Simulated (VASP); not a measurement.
# A VASP study of Rhodium (PBE): structure first, properties next, part 2 of 4

Aim: relax Rhodium, then compute properties on the relaxed cell. The start is a cell from a database of measured crystal structures.

VASP 6.6.1; PBE; plane waves and PAW (Rh_pv).

Still holding for the runs below: This run has no spin polarisation. Its electron count is odd, so without a moment it is a metal by construction.

So far. Step 2 (Relaxing cell and atoms (PBE)): It ends with forces that vanish by symmetry and a pressure of -0.03 GPa. The volume lies +1.5 % from that of the database's start. Step 3 (Second relaxation): It ends with forces that vanish by symmetry and a pressure of 0.07 GPa. The volume moved by under 0.01 %: the run met its threshold at the first step.

**4. Density, ELF and potential (PBE)**

The relaxed cell gets a fresh self-consistent run, on a basis set for its own volume, to fix the density and to check the remaining stress.

The input, INCAR:

```
SYSTEM = Rh
PREC = Accurate
ENCUT = 400
EDIFF = 1E-06
NELM = 100
ISMEAR = 1
SIGMA = 0.2
LREAL = .FALSE.
ALGO = Normal
GGA = PE
NBANDS = 13
LASPH = .TRUE.
LORBIT = 11
LWAVE = .FALSE.
LCHARG = .TRUE.
ISIF = 2
LELF = .TRUE.
LVHAR = .TRUE.
```

The input, POSCAR:

```
Rh
1.0
    0.0000000000      1.9110526060      1.9110526060
    1.9110526060      0.0000000000      1.9110526060
    1.9110526060      1.9110526060      0.0000000000
Rh
1
Direct
    0.0000000000      0.0000000000      0.0000000000
```

The input, KPOINTS:

```
Automatic mesh
0
Gamma
12 12 12
0 0 0
```

The projector-augmented-wave data sets are Rh_pv (PBE family, release 64).

Started as:

```bash
> mpirun -np 2 vasp_std
```

Output:

```text
[banner, memory and clock lines left out]
running    2 mpi-ranks, on    1 nodes
 distrk:  each k-point on    2 cores,    1 groups
 distr:  one band on    1 cores,    2 groups

 POSCAR found type information on POSCAR Rh
 POSCAR found :  1 types and       1 ions
 LDA part: xc-table for (Slater+PW92), standard interpolation
|                                                                             |
|           W    W    AA    RRRRR   N    N  II  N    N   GGGG   !!!           |
|           W    W   A  A   R    R  NN   N  II  NN   N  G    G  !!!           |
|           W    W  A    A  R    R  N N  N  II  N N  N  G       !!!           |
|           W WW W  AAAAAA  RRRRR   N  N N  II  N  N N  G  GGG   !            |
|           WW  WW  A    A  R   R   N   NN  II  N   NN  G    G                |
|           W    W  A    A  R    R  N    N  II  N    N   GGGG   !!!           |
|                                                                             |
|     The number of bands has been changed from the values supplied in [...]  |
|     The orbitals not found in the WAVECAR file will be initialized with     |
|     random numbers, which is usually adequate. For correlated               |
|     calculations, however, you should redo the groundstate calculation.     |
|     I found NBANDS = 13. Now, NBANDS = 14.                                  |
|                                                                             |

 POSCAR, INCAR and KPOINTS ok, starting setup
 FFT: planning ... GRIDC
 FFT: planning ... GRID_SOFT
 FFT: planning ... GRID
 WAVECAR not read
 entering main loop
       N       E                     dE             d eps       ncg     rms          rms(c)
DAV:   1     0.100922635748E+03    0.10092E+03   -0.74944E+03  2046   0.936E+02
DAV:   2    -0.643181357383E+01   -0.10735E+03   -0.10264E+03  2262   0.301E+02
DAV:   3    -0.776347164815E+01   -0.13317E+01   -0.13298E+01  2490   0.369E+01
DAV:   4    -0.776857168452E+01   -0.51000E-02   -0.50999E-02  2298   0.234E+00
DAV:   5    -0.776861268242E+01   -0.40998E-04   -0.40997E-04  2394   0.183E-01    0.973E+00
DAV:   6    -0.727759748446E+01    0.49102E+00   -0.81666E-01  2130   0.126E+01    0.332E+00
DAV:   7    -0.726130632497E+01    0.16291E-01   -0.16499E-02  2316   0.152E+00    0.158E+00
DAV:   8    -0.725779681674E+01    0.35095E-02   -0.30376E-03  2136   0.732E-01    0.181E-01
DAV:   9    -0.725768127522E+01    0.11554E-03   -0.64506E-05  2178   0.104E-01    0.111E-02
DAV:  10    -0.725768199667E+01   -0.72145E-06   -0.27672E-06  2232   0.202E-02
   1 F= -.72576820E+01 E0= -.72590467E+01  d E =0.409407E-02
```

Elapsed: 5.6 s, on 2 MPI ranks of Intel Xeon Platinum 8259CL at 2.50GHz (Skylake/Cascade Lake), shared host; peak memory 0.21 GiB; 10 s of CPU time.

From OUTCAR (step 4):

```text
The static configuration has the point symmetry O_h .

 Found     72 irreducible k-points:

   k-points           NKPTS =     72   k-points in BZ     NKDIM =     72   number of bands    NBANDS=     14

   NELECT =      15.0000    total number of electrons

 E-fermi :  11.6357

 k-point     1 :       0.0000    0.0000    0.0000
  band No.  band energies     occupation
    ...
      5       8.6075      2.00000
      6       8.6075      2.00000
      7       8.6075      2.00000
      8      10.6413      2.00000
      9      10.6413      2.00000
     10      27.6363      0.00000
     11      32.1726      0.00000
     12      33.0096      0.00000
     13      33.0096      0.00000
     14      33.0096      0.00000

 k-point     2 :       0.0833    0.0000    0.0000
  band No.  band energies     occupation
    ...
      5       8.4924      2.00000
      6       8.7108      2.00000
      7       8.7108      2.00000
      8      10.5863      2.00000
      9      10.5863      2.00000
     10      28.0176      0.00000
     11      31.6210      0.00000
     12      32.1749      0.00000
     13      33.4037      0.00000
     14      33.4037      0.00000

  Total        0.0168103      0.0168103      0.0168103      0.0000000      0.0000000      0.0000000
  in kB        1.9294723      1.9294723      1.9294723      0.0000000      0.0000000      0.0000000
  external PRESSURE =       1.9294723 kB  Pullay stress =       0.0000000 kB

 POSITION                                       TOTAL-FORCE (eV/Angst)
 -----------------------------------------------------------------------------------
      0.00000      0.00000      0.00000         0.000000     -0.000000     -0.000000
 -----------------------------------------------------------------------------------
    total drift:                                0.000000     -0.000000     -0.000000

  FREE ENERGIE OF THE ION-ELECTRON SYSTEM (eV)
  ---------------------------------------------------
  free  energy   TOTEN  =        -7.2576819967 eV

  energy  without entropy=       -7.2617760654  energy(sigma->0) =       -7.25904669

[... 8 parts as in an earlier step ...]

[... 5 further parts left out ...]
```

Numbers from this step:

```yaml
scf_cycles: 10
bands: 14
pressure: 0.1929 GPa
```

Valence electrons inside each PAW sphere by angular momentum. Sphere charges, by row:

| atom | s (e) | p (e) | d (e) | tot (e) |
| --- | --- | --- | --- | --- |
| Rh1 | 0.409 | 6.294 | 7.054 | 13.76 |

ELF in the ac plane of the conventional cell at fractional y = 0.000, with atoms of Rh within 0.2 Å of it. It is the smooth field of the valence electrons, not physical close to the nuclei.

Ten even steps from '_' (0.02) to '@' (0.40), each cell a mean:
```
..++@@%%++==========**@@%%--
##@@@@**++++======++**##@@%%
@@%%##****++++++++++****##@@
****++******%%%%##**********
==++++++##@@@@@@@@%%**++++==
====++**%%@@++--**@@##++====
======**@@##..__--@@%%++====
======**@@%%--..++@@%%++====
====++**##@@%%##@@@@**++++==
++++++****##@@@@%%##****++++
%%##**************++******%%
@@@@%%**++++====++++++##@@@@
--**@@##++========++**%%@@++
__--@@%%++==========**@@##..
```
Columns run along a (3.8 Å), rows up along c (3.8 Å), edges of the conventional cell, whose origin can differ from the input's. Atoms in or near the plane, at fractional coordinates: Rh at (0.00, 0.00), Rh at (0.50, 0.50).

Valence density in the ac plane of the conventional cell at fractional y = 0.000, with atoms of Rh within 0.2 Å of it. It is the smooth field of the valence electrons, not physical close to the nuclei.

Values in e/Å³, 14 rows by 14 columns, each cell a mean:
```
8.8 7.1 3.8 1.2 0.4 0.2 0.2 0.2 0.2 0.3 0.6 2.1 5.2 8.0
5.9 4.4 2.2 0.7 0.3 0.2 0.2 0.2 0.2 0.3 0.4 1.2 3.0 5.2
2.4 1.7 0.9 0.5 0.3 0.3 0.4 0.4 0.4 0.3 0.4 0.6 1.2 2.1
0.6 0.5 0.4 0.4 0.5 0.7 1.2 1.3 1.0 0.6 0.4 0.4 0.4 0.6
0.3 0.3 0.3 0.4 0.9 2.2 3.8 4.4 3.2 1.6 0.6 0.3 0.3 0.3
0.2 0.2 0.3 0.5 1.7 4.4 7.1 7.8 6.1 3.2 1.0 0.4 0.2 0.2
0.2 0.2 0.3 0.6 2.4 5.9 8.8 9.4 7.8 4.4 1.3 0.4 0.2 0.2
0.2 0.2 0.3 0.6 2.1 5.2 8.0 8.8 7.1 3.8 1.2 0.4 0.2 0.2
0.2 0.2 0.3 0.4 1.2 3.0 5.2 5.9 4.4 2.2 0.7 0.3 0.2 0.2
0.4 0.4 0.3 0.4 0.6 1.2 2.1 2.4 1.7 0.9 0.5 0.3 0.3 0.4
1.3 1.0 0.6 0.4 0.4 0.4 0.6 0.6 0.5 0.4 0.4 0.5 0.7 1.2
4.4 3.2 1.6 0.6 0.3 0.3 0.3 0.3 0.3 0.3 0.4 0.9 2.2 3.8
7.8 6.1 3.2 1.0 0.4 0.2 0.2 0.2 0.2 0.3 0.5 1.7 4.4 7.1
9.4 7.8 4.4 1.3 0.4 0.2 0.2 0.2 0.2 0.3 0.6 2.4 5.9 8.8
```
Columns run along a (3.8 Å), rows up along c (3.8 Å), edges of the conventional cell, whose origin can differ from the input's. Atoms in or near the plane, at fractional coordinates: Rh at (0.00, 0.00), Rh at (0.50, 0.50).

Electrostatic potential energy in the ac plane of the conventional cell at fractional y = 0.000, with atoms of Rh within 0.2 Å of it. With pseudopotentials it is smooth inside the atoms' cores, unlike the true potential.

Ten even steps from '0' (-70 eV) to '9' (3 eV), each cell a mean:
```
00369999998520
12479999999632
45799999999865
88999766789998
99997432358999
99985200137999
99984100026999
99985200036999
99996321247999
99998654579999
67899988899976
23589999999743
01379999998520
00269999998410
```
Columns run along a (3.8 Å; values clipped at the 3rd and 97th percentile), rows up along c (3.8 Å), edges of the conventional cell, whose origin can differ from the input's. Atoms in or near the plane, at fractional coordinates: Rh at (0.00, 0.00), Rh at (0.50, 0.50).

In this run the pressure is 0.19 GPa, small enough to go on.

**5. Bands along the symmetry lines (PBE)**

Levels along the symmetry lines show where the bands peak and cross; KPOINTS_OPT computes them in the converged potential.

The input, INCAR:

```
SYSTEM = Rh
PREC = Accurate
ENCUT = 400
EDIFF = 1E-06
NELM = 100
ISMEAR = 1
SIGMA = 0.2
LREAL = .FALSE.
ALGO = Normal
GGA = PE
NBANDS = 18
LASPH = .TRUE.
LORBIT = 11
LWAVE = .FALSE.
LCHARG = .FALSE.
KPAR = 2
```

POSCAR is that of step 4.

KPOINTS is that of step 4.

The input, KPOINTS_OPT:

```
Line mode
16
Line-mode
Reciprocal
  0.00000000   0.00000000   0.00000000 GAMMA
  0.50000000   0.00000000   0.50000000 X

  0.50000000   0.00000000   0.50000000 X
  0.50000000   0.25000000   0.75000000 W

  0.50000000   0.25000000   0.75000000 W
  0.37500000   0.37500000   0.75000000 K

  0.37500000   0.37500000   0.75000000 K
  0.00000000   0.00000000   0.00000000 GAMMA

  0.00000000   0.00000000   0.00000000 GAMMA
  0.50000000   0.50000000   0.50000000 L

  0.50000000   0.50000000   0.50000000 L
  0.62500000   0.25000000   0.62500000 U

  0.62500000   0.25000000   0.62500000 U
  0.50000000   0.25000000   0.75000000 W

  0.50000000   0.25000000   0.75000000 W
  0.50000000   0.50000000   0.50000000 L

  0.50000000   0.50000000   0.50000000 L
  0.37500000   0.37500000   0.75000000 K

  0.62500000   0.25000000   0.62500000 U
  0.50000000   0.00000000   0.50000000 X
```

Started as:

```bash
> mpirun -np 2 vasp_std
```

Output:

```text
[... set-up lines as in an earlier step ...]
 entering main loop
       N       E                     dE             d eps       ncg     rms          rms(c)
DAV:   1     0.113684414774E+03    0.11368E+03   -0.67802E+03  2648   0.729E+02
DAV:   2    -0.564831598523E+01   -0.11933E+03   -0.11284E+03  2780   0.260E+02
DAV:   3    -0.776184366130E+01   -0.21135E+01   -0.21061E+01  2948   0.373E+01
DAV:   4    -0.776857848046E+01   -0.67348E-02   -0.67344E-02  2816   0.213E+00
DAV:   5    -0.776861288063E+01   -0.34400E-04   -0.34398E-04  2830   0.134E-01    0.973E+00
DAV:   6    -0.727770252431E+01    0.49091E+00   -0.49508E-01  2688   0.977E+00    0.330E+00
DAV:   7    -0.726130849932E+01    0.16394E-01   -0.10388E-02  2878   0.124E+00    0.159E+00
DAV:   8    -0.725783223306E+01    0.34763E-02   -0.28859E-03  2728   0.584E-01    0.216E-01
DAV:   9    -0.725768249643E+01    0.14974E-03   -0.70081E-05  2776   0.897E-02    0.128E-02
DAV:  10    -0.725768204370E+01    0.45273E-06   -0.24507E-06  2828   0.158E-02
   1 F= -.72576820E+01 E0= -.72590467E+01  d E =0.409409E-02
 Start KPOINTS_OPT (optional k-point list driver)
k-point batch [1-72\160]
       N       E                     dE             ncg
DAV:   1    -0.153399969706E+04   -0.36599E+05     2640
DAV:   2    -0.983577132896E+04   -0.83018E+04     2830
DAV:   3    -0.998059728082E+04   -0.14483E+03     2934
DAV:   4    -0.998110873972E+04   -0.51146E+00     2884
DAV:   5    -0.998111181805E+04   -0.30783E-02     2856
DAV:   6    -0.998111184754E+04   -0.29483E-04     2956
DAV:   7    -0.998111184784E+04   -0.30507E-06     2266
[...]
k-point batch [145-160\160]
       N       E                     dE             ncg
DAV:   1     0.375850464035E+05   -0.10922E+05      608
DAV:   2     0.357409006407E+05   -0.18441E+04      618
DAV:   3     0.357117363609E+05   -0.29164E+02      656
DAV:   4     0.357116432198E+05   -0.93141E-01      662
DAV:   5     0.357116427173E+05   -0.50246E-03      666
DAV:   6     0.357116427134E+05   -0.39569E-05      680
DAV:   7     0.357116427133E+05   -0.32560E-07      528
```

Elapsed: 10 s, on 2 MPI ranks; peak memory 0.25 GiB; 19 s of CPU time.

From OUTCAR (step 5):

```text
   k-points           NKPTS =     72   k-points in BZ     NKDIM =     72   number of bands    NBANDS=     18

   NELECT =      15.0000    total number of electrons

 E-fermi :  11.6357

 k-point     1 :       0.0000    0.0000    0.0000
  band No.  band energies     occupation
    ...
      5       8.6075      2.00000
      6       8.6075      2.00000
      7       8.6075      2.00000
      8      10.6413      2.00000
      9      10.6413      2.00000
     10      27.6363      0.00000
     11      32.1724      0.00000
     12      33.0096      0.00000
     13      33.0096      0.00000
     14      33.0096      0.00000
    ...

  Total        0.0167189      0.0167189      0.0167189      0.0000000     -0.0000000      0.0000000
  in kB        1.9189837      1.9189837      1.9189837      0.0000000     -0.0000000      0.0000000
  external PRESSURE =       1.9189837 kB  Pullay stress =       0.0000000 kB

 POSITION                                       TOTAL-FORCE (eV/Angst)
 -----------------------------------------------------------------------------------
      0.00000      0.00000      0.00000         0.000000      0.000000     -0.000000
 -----------------------------------------------------------------------------------
    total drift:                                0.000000     -0.000000     -0.000000

  FREE ENERGIE OF THE ION-ELECTRON SYSTEM (eV)
  ---------------------------------------------------
  free  energy   TOTEN  =        -7.2576820437 eV

  energy  without entropy=       -7.2617761330  energy(sigma->0) =       -7.25904674

[... 9 parts as in an earlier step ...]

[... 7 further parts left out ...]
```

Spin-orbit coupling is off here; it would split degenerate levels.

This step gave:

```
bands    : 18
pressure : 0.1919 GPa
```

The electronic bands at the labelled points (eV, zero at the Fermi level; # counts the bands kept):

| point | #1 | #2 | #3 | #4 | #5 | #6 |
| --- | --- | --- | --- | --- | --- | --- |
| Γ | -7.86 | -3.03 | -3.03 | -3.03 | -0.99 | -0.99 |
| 0.53 of the way | -5.46 | -4.73 | -1.73 | -1.25 | -1.25 | -0.21 |
| X | -6.19 | -5.83 | 0.50 | 0.93 | 0.93 | 3.24 |
| 0.53 of the way | -5.59 | -5.22 | -1.50 | -0.33 | 0.94 | 6.18 |
| W | -4.92 | -3.73 | -3.73 | -1.20 | 0.94 | 9.50 |
| 0.53 of the way | -5.15 | -4.54 | -2.60 | -0.91 | 0.65 | 8.14 |
| K | -5.40 | -4.67 | -2.03 | -0.70 | 0.34 | 7.75 |
| 0.53 of the way | -5.34 | -3.89 | -2.78 | -1.99 | -1.84 | 0.46 |
| Γ | -7.86 | -3.03 | -3.03 | -3.03 | -0.99 | -0.99 |
| 0.53 of the way | -5.99 | -2.99 | -2.70 | -2.70 | -0.73 | -0.73 |
| L | -6.01 | -3.10 | -3.10 | 0.53 | 0.53 | 0.74 |
| 0.47 of the way | -5.27 | -3.74 | -2.37 | -2.12 | 0.38 | 4.36 |
| U | -5.40 | -4.67 | -2.03 | -0.70 | 0.34 | 7.75 |
| 0.47 of the way | -5.15 | -4.54 | -2.60 | -0.91 | 0.65 | 8.14 |
| W | -4.92 | -3.73 | -3.73 | -1.20 | 0.94 | 9.50 |
| 0.47 of the way | -4.79 | -4.16 | -2.76 | -1.85 | 0.33 | 5.67 |
| L | -6.01 | -3.10 | -3.10 | 0.53 | 0.53 | 0.74 |
| 0.47 of the way | -5.27 | -3.74 | -2.37 | -2.12 | 0.38 | 4.36 |
| K | -5.40 | -4.67 | -2.03 | -0.70 | 0.34 | 7.75 |
| jump to U | -5.40 | -4.67 | -2.03 | -0.70 | 0.34 | 7.75 |
| 0.53 of the way | -5.96 | -5.58 | -0.29 | 0.16 | 0.80 | 4.79 |
| X | -6.19 | -5.83 | 0.50 | 0.93 | 0.93 | 3.24 |

The electronic bands as a text plot (rows in eV, shown from -7.9 to 8.0 only):

```
    7.7 |               *                     **             *
    7.0 |           *    *                          *
    6.3 |                 *                  *              * *
    5.7 |
    5.0 |          *                                 *     *   *
    4.4 |                                   *
    3.7 |         *        *                          *         *
    3.0 |        *          *                             *
    2.4 |       *                          *           * *
    1.7 |
    1.1 |        ******      *            *      **     *      **
    0.4 |      ****    ***              *********  **************
   -0.3 |   ****   *      *   **       **                     **
   -0.9 |***  *    ******* **   *******    *  ******   * *   *
   -1.6 | ** *            ******             *      * *   * * *
   -2.2 |  **       *   **    **       *    * ***    *     * *
   -2.9 |**          * *  *  *************** *   *    ***** *
   -3.6 | **          *    ** ***   **     **     *** ** ***
   -4.2 |   *        *** *****               **  * ***      **
   -4.9 |    **     *******  *               * ***** *     ** *
   -5.5 |    ********   *     *        *   ** **      ** **  ****
   -6.2 |   *   ***            *     ** ***             *      **
   -6.9 |  *                        *
   -7.5 |**                     ****
         Γ       X    W  K        Γ      L     U  W     L   K|U X
```

There is no gap at this level.

**A fault in the set-up: too low a cutoff for the pressure**

The scan discussed here is shown in a later part, not in this one.

This study has ENCUT = 400 eV for its scan of the volume. The stress converges more slowly with the cutoff than energy differences do. VASP takes it at a fixed set of plane waves, and what an incomplete set leaves out, the Pulay stress, makes the pressure too low and a relaxed cell too small. VASP doesn't warn of that. The scan shows it: its pressures should equal -dE/dV of its own energies, but lie 1.4 GPa below on average.

The scan's 7 single points are repeated at higher cutoffs. Changes from the first run's INCAR to the rerun's:

```diff
-ENCUT = 400
+ENCUT = 680
```

Started by `mpirun -np 2 vasp_std`, the last run ends with:

```text
DAV:  10    -0.723016620042E+01   -0.91626E-06   -0.14048E-05  2207   0.503E-02    0.727E-03
DAV:  11    -0.723016474943E+01    0.14510E-05   -0.82487E-07  1611   0.117E-02    0.433E-04
DAV:  12    -0.723016473367E+01    0.15760E-07   -0.32518E-08  1491   0.254E-03
   1 F= -.72301647E+01 E0= -.72316723E+01  d E =0.452278E-02
```

The runs side by side (E is the free energy, in a Birch-Murnaghan fit):

| run | ENCUT (eV) | pressure less -dE/dV (GPa) | volume at zero pressure (Å³/atom) | volume at the energy's minimum (Å³/atom) | wall time |
| --- | --- | --- | --- | --- | --- |
| first runs | 400 | -1.39 | 13.963 | 14.040 | 32 s on 2 ranks, 7 runs |
| the same again | 400 | -1.39 | 13.963 | 14.040 | 32 s on 2 ranks, 7 runs |
| test | 520 | -0.11 | 14.030 | 14.036 | 22 s on 2 ranks, 7 runs |
| rerun | 680 | -0.08 | 14.031 | 14.035 | 43 s on 2 ranks, 7 runs |

The last two rows agree within 0.002 Å³/atom and 0.04 GPa, so the tabulated values have converged to about that. The first runs were on 2 MPI ranks of Intel Xeon Platinum 8259CL at 2.50GHz (Skylake/Cascade Lake), shared host. The later ones used another build of VASP 6.6.1, on AMD EPYC (Zen 3 and Zen 4) in virtual machines on shared hosts, so their times compare only roughly.

At the higher cutoff the two pressures agree within 0.08 GPa on average. The volume at zero pressure goes from 13.963 to 14.031 Å³/atom, while the volume at the energy's minimum goes from 14.040 to 14.035 Å³/atom. So pressures above at the first cutoff are too low by about 1.3 GPa, and a cell relaxed on them is too small by about 0.5 % in volume. The properties computed on that cell weren't redone in this section.

[end of part 2 of 4]

[Lines on the potential files, build, host, timing and source positions are cut from VASP's logs without a mark.]

[Logs are printed without paths, hosts, clocks, repeated set-up lines and the standing remarks that a program may print on its own settings, such as how far it seeks lower states.]

[Hosts, paths, dates, database ids (printed as entryN), source tags and the programs' standing remarks are cut or masked in the printed files.]
